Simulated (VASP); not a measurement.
# MgO (Fm-3m) in VASP: further runs

The runs below take MgO through single point, with LDA.

Program: VASP 6.6.1. These are calculated values, not measurements. Logs are shortened: lines on timing, memory, paths and dates and some standing lists are left out, and cuts for length are marked.

### 1 The cell of the first run

The structure is cubic, space group Fm-3m (No. 225). The conventional cell has a = 4.057 Å, b = 4.057 Å, c = 4.057 Å, α = 90.00°, β = 90.00°, γ = 90.00°. Mg (site symmetry m-3m) has 6 O at 2.03 Å within 2.7 Å. O (site symmetry m-3m) has 6 Mg at 2.03 Å within 2.7 Å.

### 2 Single point, LDA

Contents of INCAR:

```
SYSTEM = MgO
PREC     = Accurate       ! precision mode
ENCUT    = 600            ! plane-wave cutoff, eV
EDIFF    = 1E-6           ! SCF threshold, eV
ISMEAR   = 0              ! smearing method
SIGMA    = 0.01           ! smearing width, eV
LREAL    = .False.        ! projectors in reciprocal space
LASPH    = .True.         ! aspherical terms in the spheres
NELM     = 120            ! most SCF steps
ALGO     = Normal         ! electronic algorithm
ISIF     = 2              ! what is computed and relaxed
LWAVE    = .False.        ! write WAVECAR
LCHARG   = .False.        ! write CHGCAR
GGA      = CA             ! functional
NBANDS   = 15             ! bands
GGA_COMPAT= .False.
```

Contents of KPOINTS:

```
Automatic mesh
0
Gamma
  10 10 10
  0 0 0
```

Contents of POSCAR:

```
MgO
1.0
    0.0000000000      2.0285805138      2.0285805138
    2.0285805138      0.0000000000      2.0285805138
    2.0285805138      2.0285805138      0.0000000000
Mg O
1 1
Direct
    0.0000000000      0.0000000000      0.0000000000
    0.5000000000      0.5000000000      0.5000000000
```

Potentials or basis: VASP PAW LDA potentials, release 64 (Mg_sv, O).

On the command line:

```bash
cat potpaw_LDA.64/Mg_sv/POTCAR potpaw_LDA.64/O/POTCAR > POTCAR
mpirun -np 1 vasp_std > vasp.out
```

OUTCAR:

```text
SYSTEM = MgO
   PREC = Accurate
   ENCUT = 600
   EDIFF = 1E-6
   ISMEAR = 0
   LREAL = .False.
   LASPH = .True.
   NELM = 120
   ISIF = 2
   GGA = CA

 ion  position               nearest neighbor table
   1  0.000  0.000  0.000-   2 2.03   2 2.03   2 2.03   2 2.03   2 2.03   2 2.03
   2  0.500  0.500  0.500-   1 2.03   1 2.03   1 2.03   1 2.03   1 2.03   1 2.03

  LATTYP: Found a face centered cubic cell.
 ALAT       =     4.0571610276

  Lattice vectors:

 A1 = (   0.0000000000,   2.0285805138,   2.0285805138)
 A2 = (   2.0285805138,   0.0000000000,   2.0285805138)
 A3 = (   2.0285805138,   2.0285805138,   0.0000000000)

Analysis of symmetry for initial positions (statically):
=====================================================================
 Subroutine PRICEL returns:
 Original cell was already a primitive cell.

 Routine SETGRP: Setting up the symmetry group for a
 face centered cubic supercell.

 Subroutine GETGRP returns: Found 48 space group operations
 (whereof 48 operations were pure point group operations)
 out of a pool of 48 trial point group operations.

The static configuration has the point symmetry O_h .

Analysis of symmetry for dynamics (positions and initial velocities):
=====================================================================
 Subroutine PRICEL returns:
 Original cell was already a primitive cell.

 Routine SETGRP: Setting up the symmetry group for a
 face centered cubic supercell.

 Subroutine GETGRP returns: Found 48 space group operations
 (whereof 48 operations were pure point group operations)
 out of a pool of 48 trial point group operations.

The dynamic configuration has the point symmetry O_h .

 Subroutine INISYM returns: Found 48 space group operations
 (whereof 48 operations are pure point group operations),
 and found     1 'primitive' translations

----------------------------------------------------------------------------------------

                                     Primitive cell

  volume of cell :      16.6958

  direct lattice vectors                    reciprocal lattice vectors
     0.000000000  2.028580514  2.028580514    -0.246477769  0.246477769  0.246477769
     2.028580514  0.000000000  2.028580514     0.246477769 -0.246477769  0.246477769
     2.028580514  2.028580514  0.000000000     0.246477769  0.246477769 -0.246477769

  length of vectors
     2.868846075  2.868846075  2.868846075     0.426912019  0.426912019  0.426912019

  position of ions in fractional coordinates (direct lattice)
     0.000000000  0.000000000  0.000000000
     0.500000000  0.500000000  0.500000000

  ion indices of the primitive-cell ions
   primitive index   ion index
                 1           1
                 2           2

----------------------------------------------------------------------------------------

 KPOINTS: Automatic mesh

Automatic generation of k-mesh.
 Grid dimensions read from file:
 generate k-points for:   10   10   10

 Generating k-lattice:

  Cartesian coordinates                     Fractional coordinates (reciprocal lattice)
    -0.024647777  0.024647777  0.024647777     0.100000000  0.000000000  0.000000000
     0.024647777 -0.024647777  0.024647777     0.000000000  0.100000000  0.000000000
     0.024647777  0.024647777 -0.024647777     0.000000000  0.000000000  0.100000000

  Length of vectors
     0.042691202  0.042691202  0.042691202

  Shift w.r.t. Gamma in fractional coordinates (k-lattice)
     0.000000000  0.000000000  0.000000000

 Subroutine IBZKPT returns following result:
 ===========================================

 Found     47 irreducible k-points:

 Following reciprocal coordinates:
            Coordinates               Weight
  0.000000  0.000000  0.000000      1.000000
  0.100000  0.000000  0.000000      8.000000
  0.200000  0.000000  0.000000      8.000000
  0.300000  0.000000  0.000000      8.000000
  0.400000  0.000000  0.000000      8.000000
  0.500000  0.000000  0.000000      4.000000
[... 16 lines left out ...]
  0.300000  0.300000  0.000000      6.000000
  0.400000  0.300000  0.000000     24.000000
 [... further k-points ...]
   k-points           NKPTS =     47   k-points in BZ     NKDIM =     47   number of bands    NBANDS=     15
   number of dos      NEDOS =    301   number of ions     NIONS =      2
   total plane-waves  NPLWV =  13824
   dimension x,y,z NGX =    24 NGY =   24 NGZ =   24
   dimension x,y,z NGXF=    48 NGYF=   48 NGZF=   48
   ions per type =               1   1
   NGX,Y,Z   is equivalent  to a cutoff of  13.91, 13.91, 13.91 a.u.
   NGXF,Y,Z  is equivalent  to a cutoff of  27.82, 27.82, 27.82 a.u.
 SYSTEM =  MgO
   PREC   = accura    normal or accurate (medium, high low for compatibility)
   ISTART =      0    job   : 0-new  1-cont  2-samecut
   ICHARG =      2    charge: 1-file 2-atom 10-const
   ISPIN  =      1    spin polarized calculation?
   LNONCOLLINEAR =      F non collinear calculations
   LSORBIT =      F    spin-orbit coupling
   LASPH  =      T    aspherical Exc in radial PAW
   ENCUT  =  600.0 eV  44.10 Ry    6.64 a.u.   5.73  5.73  5.73*2*pi/ulx,y,z
   NELM   =    120;   NELMIN=  2; NELMDL= -5     # of ELM steps
   EDIFF  = 0.1E-05   stopping-criterion for ELM
   LREAL  =      F    real-space projection
   EDIFFG = 0.1E-04   stopping-criterion for IOM
   NSW    =      0    number of steps for IOM
   IBRION =     -1    ionic relax: 0-MD 1-quasi-New 2-CG
   NFREE  =      0    steps in history (QN), initial steepest desc. (CG)
   ISIF   =      2    stress and relaxation
   ISYM   =      2    0-nonsym 1-usesym 2-fastsym
   POTIM  = 0.5000    time-step for ionic-motion
   TEBEG  =    0.0;   TEEND  =   0.0 temperature during run
   PSTRESS=    0.0 pullay stress
   NELECT =      16.0000    total number of electrons
   NUPDOWN=      -1.0000    fix difference up-down
   EMIN   =  10.00;   EMAX   =-10.00  energy-range for DOS
   EFERMI =   0.00;   METHOD = LEGACY
   ISMEAR =     0;   SIGMA  =   0.01  broadening in eV -4-tet -1-fermi 0-gaus
   EFERMI_NEDOS =   21; number of points for ismear=-14 and -15
   IALGO  =     38    algorithm
   IMIX   =      4    mixing-type and parameters
     AMIX     =   0.40;   BMIX     =  1.00
     AMIX_MAG =   1.60;   BMIX_MAG =  1.00
  volume/ion in A,a.u.               =       8.35        56.33
  Fermi-wavevector in a.u.,A,eV,Ry     =   1.614034  3.050081 35.444599  2.605105
  Thomas-Fermi vector in A             =   2.709007
   LORBIT       =      0    0 simple, 1 ext, 2 COOP (PROOUT), +10 PAW based schemes
   GGA     = CA    functional components
   LHFCALC =     F    Hartree Fock is set to
   AEXX    =    0.0000 exact exchange contribution
   IVDW    =     0    specifies the selected vdW correction
   LEPSILON=     F    determine dielectric tensor
   LRPA    =     F    only Hartree local field effects (RPA)
 non-spin polarized calculation
 Gauss-broadening in eV      SIGMA  =   0.01
  energy-cutoff  :      600.00
  volume of cell :       16.70
 maximum number of plane-waves:       568
   NGX = 11   NGY = 11   NGZ = 11

 number of electron      15.9999998 magnetization

 Free energy of the ion-electron system (eV)
  ---------------------------------------------------
  ext. energy  EPLUGINS =         0.00000000
  ---------------------------------------------------
  free energy    TOTEN  =       -13.17646985 eV

  energy without entropy =      -13.17646985  energy(sigma->0) =      -13.17646985

 E-fermi :   3.7659     XC(G=0): -12.5280

 val. band max:        3.4539710315   @ k =   0.0000   0.0000   0.0000
 cond. band min:       9.3078724706   @ k =   0.0000   0.0000   0.0000
 fundamental gap:      5.8539014392
 Fermi energy:         3.7658773769

 k-point     1 :       0.0000    0.0000    0.0000
  band No.  band energies     occupation
      1     -67.5401      2.00000
      2     -34.9897      2.00000
      3     -34.9897      2.00000
      4     -34.9897      2.00000
      5     -14.1556      2.00000
      6       3.4540      2.00000
      7       3.4540      2.00000
      8       3.4540      2.00000
      9       9.3079      0.00000
     10      19.5824      0.00000
     11      19.5824      0.00000
     12      19.5824      0.00000
     13      23.9202      0.00000
     14      25.6896      0.00000
     15      25.6896      0.00000

 k-point     2 :       0.1000    0.0000    0.0000
  band No.  band energies     occupation
      1     -67.5386      2.00000
      2     -35.0039      2.00000
      3     -34.9911      2.00000
      4     -34.9911      2.00000
      5     -14.0188      2.00000
      6       2.7734      2.00000
      7       3.3694      2.00000
      8       3.3694      2.00000
      9       9.9128      0.00000
     10      18.3265      0.00000
     11      19.8657      0.00000
     12      19.8657      0.00000
     13      25.0983      0.00000
     14      25.0983      0.00000
     15      25.7514      0.00000

 k-point     3 :       0.2000    0.0000    0.0000
  band No.  band energies     occupation
      1     -67.5343      2.00000
      2     -35.0404      2.00000
      3     -34.9945      2.00000
      4     -34.9945      2.00000
      5     -13.6399      2.00000
      6       1.3231      2.00000
      7       3.1559      2.00000
      8       3.1559      2.00000
      9      11.0543      0.00000
     10      16.8784      0.00000
     11      20.4903      0.00000
     12      20.4903      0.00000
     13      24.4564      0.00000
     14      24.4564      0.00000
     15      27.2571      0.00000
[... 343 lines left out ...]
 k-point    23 :       0.3000    0.3000    0.0000
  band No.  band energies     occupation
      1     -67.5257      2.00000
      2     -35.0730      2.00000
      3     -35.0204      2.00000
      4     -35.0204      2.00000
      5     -12.8900      2.00000
      6      -0.0387      2.00000
      7       2.3814      2.00000
      8       2.3814      2.00000
      9      13.4285      0.00000
     10      13.8414      0.00000
     11      18.8714      0.00000
     12      22.4626      0.00000
     13      22.4626      0.00000
     14      28.5452      0.00000
     15      32.9026      0.00000

 k-point    24 :       0.4000    0.3000    0.0000
  band No.  band energies     occupation
      1     -67.5222      2.00000
      2     -35.0903      2.00000
      3     -35.0295      2.00000
      4     -35.0254      2.00000
      5     -12.5730      2.00000
      6      -0.5398      2.00000
      7       1.9584      2.00000
      8       2.2125      2.00000
      9      13.4720      0.00000
     10      14.2935      0.00000
     11      18.0226      0.00000
     12      22.8158      0.00000
     13      23.0499      0.00000
     14      29.3984      0.00000
     15      32.4780      0.00000

 [... further k-points ...]
[... 5 lines left out ...]
  --------------------------------------------------------------------------------------
  -------------------------------------------------------------------------------------
  Total        1.6339714      1.6339714      1.6339714      0.0000000      0.0000000      0.0000000
  in kB      156.8008066    156.8008066    156.8008066      0.0000000      0.0000000      0.0000000
  external PRESSURE =     156.8008066 kB  Pullay stress =       0.0000000 kB

 VOLUME and BASIS-vectors are now :
 -----------------------------------------------------------------------------
  energy-cutoff  :      600.00
  volume of cell :       16.70
      direct lattice vectors                 reciprocal lattice vectors
     0.000000000  2.028580514  2.028580514    -0.246477769  0.246477769  0.246477769
     2.028580514  0.000000000  2.028580514     0.246477769 -0.246477769  0.246477769
     2.028580514  2.028580514  0.000000000     0.246477769  0.246477769 -0.246477769

 POSITION                                       TOTAL-FORCE (eV/Angst)
 -----------------------------------------------------------------------------------
      0.00000      0.00000      0.00000        -0.000000     -0.000000     -0.000000
      2.02858      2.02858      2.02858         0.000000      0.000000      0.000000
 -----------------------------------------------------------------------------------
    total drift:                                0.000000     -0.000000     -0.000000

  FREE ENERGIE OF THE ION-ELECTRON SYSTEM (eV)
  ---------------------------------------------------
  free  energy   TOTEN  =       -13.1764698548 eV

  energy  without entropy=      -13.1764698548  energy(sigma->0) =      -13.17646985
```

Run time: 4.4 s. Hardware: 1 thread of Intel Xeon 6975P-C (Granite Rapids), shared host; peak memory 0.13 GiB.

Results:

```
Free energy            : -13.1765 eV
Pressure               : 15.7 GPa
Band gap on the k mesh : 5.85 eV, direct
```

Caveat: the cutoff is under 1.25 times the usual one of these potentials, so pressure, stress and relaxed cells hold a basis-set (Pulay) error.

[end of part 1 of 2]

A closer look at the VASP input:

A setting needs another look in one of the VASP runs behind these results (MgO, LDA, 10×10×10 mesh, Mg_sv). ENCUT = 600 eV leaves little margin over the default cutoff (ENMAX) of the Mg_sv potential. An incomplete basis shows most in the stress, where it acts as a false pressure (Pulay stress), and so also in a relaxed cell. The usual choice for stresses is about 1.3 times the largest ENMAX.

The run was repeated with this line in the INCAR, all else as before:

```
ENCUT = 650
```

|  | first run | second run |
| --- | --- | --- |
| pressure (GPa) | 15.68 | 15.25 |
| gap on the k mesh (eV) | 5.85 | 5.85 |

With the change the pressure falls by 0.43 GPa. As far as this setting goes, the second run's values are the better ones. The other settings and the input cell are as before, and weren't tested.

Both runs used VASP 6.6.1, the later one in a build with local bug fixes that don't change this comparison. The second took 5.8 s on one core of an Intel Xeon 6975P-C, on a shared host.
